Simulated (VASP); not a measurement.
# Native point defects of InSe, part 3 of 12

Aim: formation energies of the vacancies and antisites of InSe, in the two limits of its composition. The start is a cell from a database of measured crystal structures.

VASP 6.6.1, plane waves and PAW; the level of theory is named at each step.

So far. Step 2 (The host at zero pressure): The run ended after 12 ionic steps, 1.932 eV below its first step, once forces and stress met EDIFFG = -0.02. The relaxed cell has a = 4.029, c = 17.014 Å (conventional setting).

The database entry behind the starting cell differs from later determinations by our own check (c about 1.7 % long), so it need not match the best structure at ambient conditions.

### Step 3. The host's dielectric tensor, for the charge correction (continued)

Level of this step: PBEsol; plane waves and PAW (In, Se) (VASP).

From OUTCAR (step 3):

```text
  LATTYP: Found a hexagonal cell.
 ALAT       =     4.0286037984
 C/A-ratio  =     4.2233083352

 Found     16 irreducible k-points:

   k-points           NKPTS =     16   k-points in BZ     NKDIM =     16   number of bands    NBANDS=     26

   dimension x,y,z NGX =    24 NGY =   24 NGZ =   96
   dimension x,y,z NGXF=    48 NGYF=   48 NGZF=  192

   ENCUT  =  300.0 eV  22.05 Ry    4.70 a.u.   5.69  5.69 24.03*2*pi/ulx,y,z

   NELECT =      36.0000    total number of electrons

  Total       -0.1269069     -0.1269069      0.0637381      0.0000000      0.0000000      0.0000000
  in kB       -0.8502544     -0.8502544      0.4270342      0.0000000      0.0000000      0.0000000
  external PRESSURE =      -0.4244915 kB  Pullay stress =       0.0000000 kB

  energy-cutoff  :      300.00
  volume of cell :      239.14
      direct lattice vectors                 reciprocal lattice vectors
     4.028603798  0.000000000  0.000000000     0.248224956  0.143312745  0.000000000
    -2.014301899  3.488873231  0.000000000     0.000000000  0.286625490  0.000000000
     0.000000000  0.000000000 17.014036001     0.000000000  0.000000000  0.058775002

 POSITION                                       TOTAL-FORCE (eV/Angst)
 -----------------------------------------------------------------------------------
      2.01430      1.16296     14.14559         0.000000      0.000000      0.000543
     -0.00000      2.32592      5.63857        -0.000000      0.000000      0.000543
      2.01430      1.16296     11.37546         0.000000     -0.000000     -0.000543
     -0.00000      2.32592      2.86845        -0.000000      0.000000     -0.000543
      2.01430      1.16296      6.92482         0.000000     -0.000000      0.014746
     -0.00000      2.32592     15.43184        -0.000000      0.000000      0.014746
      2.01430      1.16296      1.58220         0.000000     -0.000000     -0.014746
     -0.00000      2.32592     10.08922        -0.000000      0.000000     -0.014746
 -----------------------------------------------------------------------------------
    total drift:                               -0.000000      0.000000      0.000000

 MACROSCOPIC STATIC DIELECTRIC TENSOR (including local field effects in DFT)
 ------------------------------------------------------
           8.401321    -0.000000     0.000000
           0.000000     8.401321     0.000000
           0.000000     0.000000    22.015615
 ------------------------------------------------------

 PIEZOELECTRIC TENSOR (including local field effects)  for field in x, y, z        (C/m^2)
          XX          YY          ZZ          XY          YZ          ZX
  --------------------------------------------------------------------------------
  x     0.00000     0.00000     0.00000     0.00000     0.00000     0.00000
  y     0.00000     0.00000     0.00000     0.00000     0.00000     0.00000
  z     0.00000     0.00000     0.00000     0.00000     0.00000     0.00000

 BORN EFFECTIVE CHARGES (including local field effects) (in |e|, cummulative output)
 ---------------------------------------------------------------------------------
 ion    1
    1     2.45678     0.00000     0.00000
    2     0.00000     2.45678     0.00000
    3     0.00000    -0.00000     1.12904
 ion    2
    1     2.45678     0.00000     0.00000
    2    -0.00000     2.45678     0.00000
    3     0.00000     0.00000     1.12904
 ion    3
    1     2.45678     0.00000     0.00000
    2     0.00000     2.45678     0.00000
    3     0.00000     0.00000     1.12904
 ion    4
    1     2.45678     0.00000     0.00000
    2    -0.00000     2.45678    -0.00000
    3    -0.00000    -0.00000     1.12904
 ion    5
    1    -2.45678     0.00000     0.00000
    2     0.00000    -2.45678     0.00000
    3     0.00000     0.00000    -1.12904
 ion    6
    1    -2.45678     0.00000     0.00000
    2     0.00000    -2.45678     0.00000
    3     0.00000    -0.00000    -1.12904
 ion    7
    1    -2.45678     0.00000     0.00000
    2     0.00000    -2.45678     0.00000
    3    -0.00000    -0.00000    -1.12904
 ion    8
    1    -2.45678     0.00000     0.00000
    2     0.00000    -2.45678     0.00000
    3    -0.00000     0.00000    -1.12904

 Eigenvectors and eigenvalues of the dynamical matrix
 ----------------------------------------------------

   1 f  =    6.867389 THz    43.149079 2PiTHz  229.071447 cm-1    28.401227 meV
             X         Y         Z           dx          dy          dz
      2.014302  1.162958 14.145590    -0.000000   -0.000000    0.414098
     -0.000000  2.325915  5.638572    -0.000000   -0.000000   -0.414098
      2.014302  1.162958 11.375464    -0.000000   -0.000000   -0.414098
     -0.000000  2.325915  2.868446    -0.000000   -0.000000    0.414098
      2.014302  1.162958  6.924819     0.000000    0.000000    0.280220
     -0.000000  2.325915 15.431837    -0.000000    0.000000   -0.280220
      2.014302  1.162958  1.582199     0.000000    0.000000   -0.280220
     -0.000000  2.325915 10.089217     0.000000    0.000000    0.280220

   2 f  =    6.840568 THz    42.980554 2PiTHz  228.176775 cm-1    28.290302 meV
             X         Y         Z           dx          dy          dz
      2.014302  1.162958 14.145590     0.000000   -0.000000   -0.413020
     -0.000000  2.325915  5.638572    -0.000000   -0.000000   -0.413020
[...]
X         Y         Z           dx          dy          dz
      2.014302  1.162958 14.145590    -0.000018    0.319109    0.000000
     -0.000000  2.325915  5.638572    -0.000018    0.319109    0.000000
      2.014302  1.162958 11.375464    -0.000018    0.319109    0.000000
     -0.000000  2.325915  2.868446    -0.000018    0.319109    0.000000
      2.014302  1.162958  6.924819     0.000022   -0.384928    0.000000
     -0.000000  2.325915 15.431837     0.000022   -0.384928   -0.000000
      2.014302  1.162958  1.582199     0.000022   -0.384928   -0.000000
     -0.000000  2.325915 10.089217     0.000022   -0.384928   -0.000000

   6 f  =    5.305106 THz    33.332965 2PiTHz  176.959292 cm-1    21.940146 meV
             X         Y         Z           dx          dy          dz
      2.014302  1.162958 14.145590     0.319109    0.000018   -0.000000
     -0.000000  2.325915  5.638572     0.319109    0.000018    0.000000
      2.014302  1.162958 11.375464     0.319109    0.000018   -0.000000
     -0.000000  2.325915  2.868446     0.319109    0.000018    0.000000
      2.014302  1.162958  6.924819    -0.384928   -0.000022    0.000000
     -0.000000  2.325915 15.431837    -0.384928   -0.000022   -0.000000
      2.014302  1.162958  1.582199    -0.384928   -0.000022    0.000000
     -0.000000  2.325915 10.089217    -0.384928   -0.000022   -0.000000

   7 f  =    5.303532 THz    33.323076 2PiTHz  176.906796 cm-1    21.933637 meV
             X         Y         Z           dx          dy          dz
      2.014302  1.162958 14.145590    -0.000016   -0.317441   -0.000000
     -0.000000  2.325915  5.638572     0.000016    0.317441    0.000000
      2.014302  1.162958 11.375464    -0.000016   -0.317441   -0.000000
     -0.000000  2.325915  2.868446     0.000016    0.317441    0.000000
      2.014302  1.162958  6.924819    -0.000019   -0.386304   -0.000000
     -0.000000  2.325915 15.431837     0.000019    0.386304    0.000000
      2.014302  1.162958  1.582199    -0.000019   -0.386304   -0.000000
     -0.000000  2.325915 10.089217     0.000019    0.386304   -0.000000

   8 f  =    5.303532 THz    33.323076 2PiTHz  176.906796 cm-1    21.933637 meV
             X         Y         Z           dx          dy          dz
      2.014302  1.162958 14.145590    -0.317441    0.000016   -0.000000
     -0.000000  2.325915  5.638572     0.317441   -0.000016   -0.000000
      2.014302  1.162958 11.375464    -0.317441    0.000016   -0.000000
     -0.000000  2.325915  2.868446     0.317441   -0.000016    0.000000
      2.014302  1.162958  6.924819    -0.386304    0.000019   -0.000000
     -0.000000  2.325915 15.431837     0.386304   -0.000019    0.000000
      2.014302  1.162958  1.582199    -0.386304    0.000019   -0.000000
     -0.000000  2.325915 10.089217     0.386304   -0.000019   -0.000000

   9 f  =    5.193787 THz    32.633523 2PiTHz  173.246072 cm-1    21.479766 meV
             X         Y         Z           dx          dy          dz
      2.014302  1.162958 14.145590    -0.000050    0.308679   -0.000000
     -0.000000  2.325915  5.638572    -0.000050    0.308679   -0.000000
      2.014302  1.162958 11.375464     0.000050   -0.308679   -0.000000
     -0.000000  2.325915  2.868446     0.000050   -0.308679   -0.000000
      2.014302  1.162958  6.924819     0.000064   -0.393341    0.000000
     -0.000000  2.325915 15.431837     0.000064   -0.393341    0.000000
      2.014302  1.162958  1.582199    -0.000064    0.393341    0.000000
     -0.000000  2.325915 10.089217    -0.000064    0.393341    0.000000

  10 f  =    5.193787 THz    32.633523 2PiTHz  173.246072 cm-1    21.479766 meV
             X         Y         Z           dx          dy          dz
      2.014302  1.162958 14.145590    -0.308679   -0.000050   -0.000000
     -0.000000  2.325915  5.638572    -0.308679   -0.000050    0.000000
      2.014302  1.162958 11.375464     0.308679    0.000050    0.000000
     -0.000000  2.325915  2.868446     0.308679    0.000050    0.000000
      2.014302  1.162958  6.924819     0.393341    0.000064    0.000000
     -0.000000  2.325915 15.431837     0.393341    0.000064   -0.000000
      2.014302  1.162958  1.582199    -0.393341   -0.000064    0.000000
     -0.000000  2.325915 10.089217    -0.393341   -0.000064   -0.000000

  11 f  =    5.189973 THz    32.609561 2PiTHz  173.118857 cm-1    21.463993 meV
             X         Y         Z           dx          dy          dz
      2.014302  1.162958 14.145590     0.000009    0.310466    0.000000
     -0.000000  2.325915  5.638572    -0.000009   -0.310466    0.000000
      2.014302  1.162958 11.375464    -0.000009   -0.310466   -0.000000
     -0.000000  2.325915  2.868446     0.000009    0.310466    0.000000
    [... 145 further lines ...]
      2.014302  1.162958  1.582199     0.131611   -0.290704   -0.000000
     -0.000000  2.325915 10.089217     0.131611   -0.290704   -0.000000

 MACROSCOPIC STATIC DIELECTRIC TENSOR IONIC CONTRIBUTION
 ------------------------------------------------------
           3.391053     0.000000    -0.000000
           0.000000     3.391053    -0.000000
          -0.000000    -0.000000     0.604107
 ------------------------------------------------------

 ELASTIC MODULI CONTR FROM IONIC RELAXATION (kBar)
 Direction    XX          YY          ZZ          XY          YZ          ZX
 --------------------------------------------------------------------------------
 XX        -364.0935   -104.9132   -214.4759      0.0000     -0.0000      0.0000
 YY        -104.9132   -364.0935   -214.4759     -0.0000     -0.0000      0.0000
 ZZ        -214.4759   -214.4759   -699.5743     -0.0000      0.0000      0.0000
 XY           0.0000     -0.0000     -0.0000   -129.5902     -0.0000     -0.0000
 YZ          -0.0000     -0.0000      0.0000     -0.0000   -279.3732     -0.0000
 ZX           0.0000      0.0000      0.0000     -0.0000     -0.0000   -341.6850
 --------------------------------------------------------------------------------

 PIEZOELECTRIC TENSOR IONIC CONTR  for field in x, y, z        (C/m^2)
          XX          YY          ZZ          XY          YZ          ZX
  --------------------------------------------------------------------------------
  x    -0.00000     0.00000     0.00000    -0.00000    -0.00000    -0.00000
  y     0.00000    -0.00000    -0.00000     0.00000    -0.00000     0.00000
  z     0.00000     0.00000    -0.00000    -0.00000     0.00000     0.00000

[... 2 parts as in an earlier step ...]

[... 3 further parts left out ...]
```

CONTCAR:

```
InSe
   1.00000000000000
     4.0286037983999998    0.0000000000000000    0.0000000000000000
    -2.0143018991999999    3.4888732311999999    0.0000000000000000
     0.0000000000000000    0.0000000000000000   17.0140360012000009
  In              Se
     4     4
Direct
     0.6666666667000030    0.3333333332999970    0.8314070553999997
     0.3333333332999970    0.6666666667000030    0.3314070553999997
     0.6666666667000030    0.3333333332999970    0.6685929446000003
     0.3333333332999970    0.6666666667000030    0.1685929446000003
     0.6666666667000030    0.3333333332999970    0.4070062333999971
     0.3333333332999970    0.6666666667000030    0.9070062333999971
     0.6666666667000030    0.3333333332999970    0.0929937666000029
     0.3333333332999970    0.6666666667000030    0.5929937666000029
```

Energies printed during the response cycles are not total energies of the cell. With a direct gap this small, the dielectric response converges slowly with the mesh, so tensor and charges are uncertain; a mesh that holds the point of the least gap tends to give too large a tensor.

This step gave:

| Item | Value |
| --- | --- |
| pressure of the cell | -0.04245 GPa |
| largest force of the cell | 0.01475 eV/Å |
| Fermi energy | 2.802 eV |
| gap on the k-mesh | 0.3947 eV |
| least direct gap on the k-mesh | 0.3947 eV |

Electronic dielectric tensor with local fields:

```
 8.40  0.00  0.00
 0.00  8.40  0.00
 0.00  0.00 22.02
```

Ionic part of the static dielectric tensor:

```
3.39 0.00 0.00
0.00 3.39 0.00
0.00 0.00 0.60
```

Born effective charge (e), principal values of the symmetric part by kind of site:

```tsv
atom	atoms with these values	low	middle	high	mean
In1	4	1.13	2.46	2.46	2.01
Se5	4	-2.46	-2.46	-1.13	-2.01
```

In full for In1:

```
2.46 0.00 0.00
0.00 2.46 0.00
0.00 0.00 1.13
```

Infrared lines, with heights relative to the strongest:

```tsv
position (cm⁻¹)	lines merged	squared mode dipole, relative
13	2	0.0
22	1	0.0
36	2	0.0
37	2	0.0
103	1	0.0
106	1	0.0
173	4	0.0
177	4	100
193	1	11
203	1	0.0
228	1	0.0
229	1	0.0
```

The electrons screen with a mean of 12.94 and the ions add 2.46; the sum enters the correction.

Wall times in the study that this comes from, which may hold more runs than are used here (VASP), all on 8 MPI ranks of AMD EPYC 7R43 (Zen 3), shared host:

| run | level | formula | atoms | charge | k-mesh | cutoff | wall time |
| --- | --- | --- | --- | --- | --- | --- | --- |
| cell relaxation | PBEsol | InSe | 8 | 0 | 5×5×2 | 350 eV | 73 s |
| DFPT phonons and dielectric response | PBEsol | InSe | 8 | 0 | 7×7×2 | 300 eV | 4.9 min |
| SCF | PBEsol | InSe | 32 | 0 | 2×2×1 | 300 eV | 13 s |
| cell relaxation | PBEsol | In | 1 | 0 | 11×11×11 | 300 eV | 5.2 s |
| cell relaxation | PBEsol | Se | 3 | 0 | 7×7×6 | 300 eV | 25 s |
| relaxation of atoms | PBEsol | In15Se16 | 31 | -1 | 2×2×1 | 300 eV | 5.5 min |
| relaxation of atoms | PBEsol | In15Se16 | 31 | -3 | 2×2×1 | 300 eV | 5 min |
| relaxation of atoms | PBEsol | In16Se15 | 31 | 0 | 2×2×1 | 300 eV | 2.5 min |
| relaxation of atoms | PBEsol, spin-polarised | In16Se15 | 31 | +1 | 2×2×1 | 300 eV | 3 min |
| relaxation of atoms | PBEsol | In16Se15 | 31 | +2 | 2×2×1 | 300 eV | 2.1 min |
| relaxation of atoms | PBEsol, spin-polarised | In17Se15 | 32 | 0 | 2×2×1 | 300 eV | 8.4 min |
| relaxation of atoms | PBEsol, spin-polarised | In17Se15 | 32 | +2 | 2×2×1 | 300 eV | 9.7 min |
| relaxation of atoms | PBEsol, spin-polarised | In15Se17 | 32 | 0 | 2×2×1 | 300 eV | 17 min |
| relaxation of atoms | PBEsol | In15Se17 | 32 | -1 | 2×2×1 | 300 eV | 3.9 min |

Unfinished runs aren't counted, among them the first leg of a relaxation that had to be continued: 6.6 min for In15Se17.

### A fault in the set-up: too coarse a k mesh for the dielectric tensor

The dielectric tensor of the dielectric run of InSe at PBEsol comes from a 7×7×2 mesh. It converges far more slowly with the k mesh than the energy does, because the transitions with the least energy weigh most and often lie in a small part of the zone. VASP doesn't warn of that, so only denser meshes can show it.

The rerun has a denser mesh (without the modes, to save time). Changes to INCAR:

```diff
-KPAR = 8
-IBRION = 8
-NSW = 1
```

KPOINTS:

```
Automatic mesh
0
Gamma
42 42 12
0 0 0
```

VASP rounds the bands to 32 for these ranks. The runs of the test:

| run | k mesh | ε∞ xx | ε∞ zz | Born charge xx of the first In (e) | Born charge xx of the first Se (e) | wall time |
| --- | --- | --- | --- | --- | --- | --- |
| first run | 7×7×2 | 8.401 | 22.016 | 2.457 | -2.457 | 4.9 min |
| the same again | 7×7×2 | 8.401 | 22.016 | 2.457 | -2.457 | 80 s (on 32 ranks) |
| test | 11×11×3 | 8.044 | 11.717 | 2.424 | -2.424 | 69 s (on 32 ranks) |
| test | 14×14×4 | 8.027 | 9.799 | 2.422 | -2.422 | 2.3 min (on 32 ranks) |
| test | 21×21×6 | 8.034 | 8.812 | 2.422 | -2.422 | 5.9 min (on 32 ranks) |
| test | 28×28×8 | 8.038 | 8.619 | 2.422 | -2.422 | 12 min (on 32 ranks) |
| rerun | 42×42×12 | 8.040 | 8.546 | 2.422 | -2.422 | 80 min |

The last step of the series changes these results by at most 0.073 in ε∞ and 0.001 e, which is about how well the rerun is converged in this setting. The first run was on 8 MPI ranks of AMD EPYC 7R43 (Zen 3), shared host. The new runs used another build of VASP 6.6.1, and the rerun was on 8 MPI ranks of AMD EPYC (Zen 5) in a virtual machine, shared host.

ε∞ xx goes from 8.401 to 8.040 (-4.3 %) and ε∞ zz goes from 22.016 to 8.546 (-61.2 %). The new values replace the first ones. Whatever else rests on the first run is still printed as it gave it, and may be off too.

[end of part 3 of 12]

[Lines on the potential files, build, host, timing and source positions are cut from VASP's logs without a mark.]

[Logs are printed without paths, hosts, clocks, repeated set-up lines and the standing remarks that a program may print on its own settings, such as how far it seeks lower states.]

[Hosts, paths, dates, database ids (printed as entryN), source tags and the programs' standing remarks are cut or masked in the printed files.]

[In band tables of VASP the shares of atoms and orbitals are scaled to a sum of 1 inside the atoms' spheres.]

[Runs that stopped without an error message from VASP are left out.]
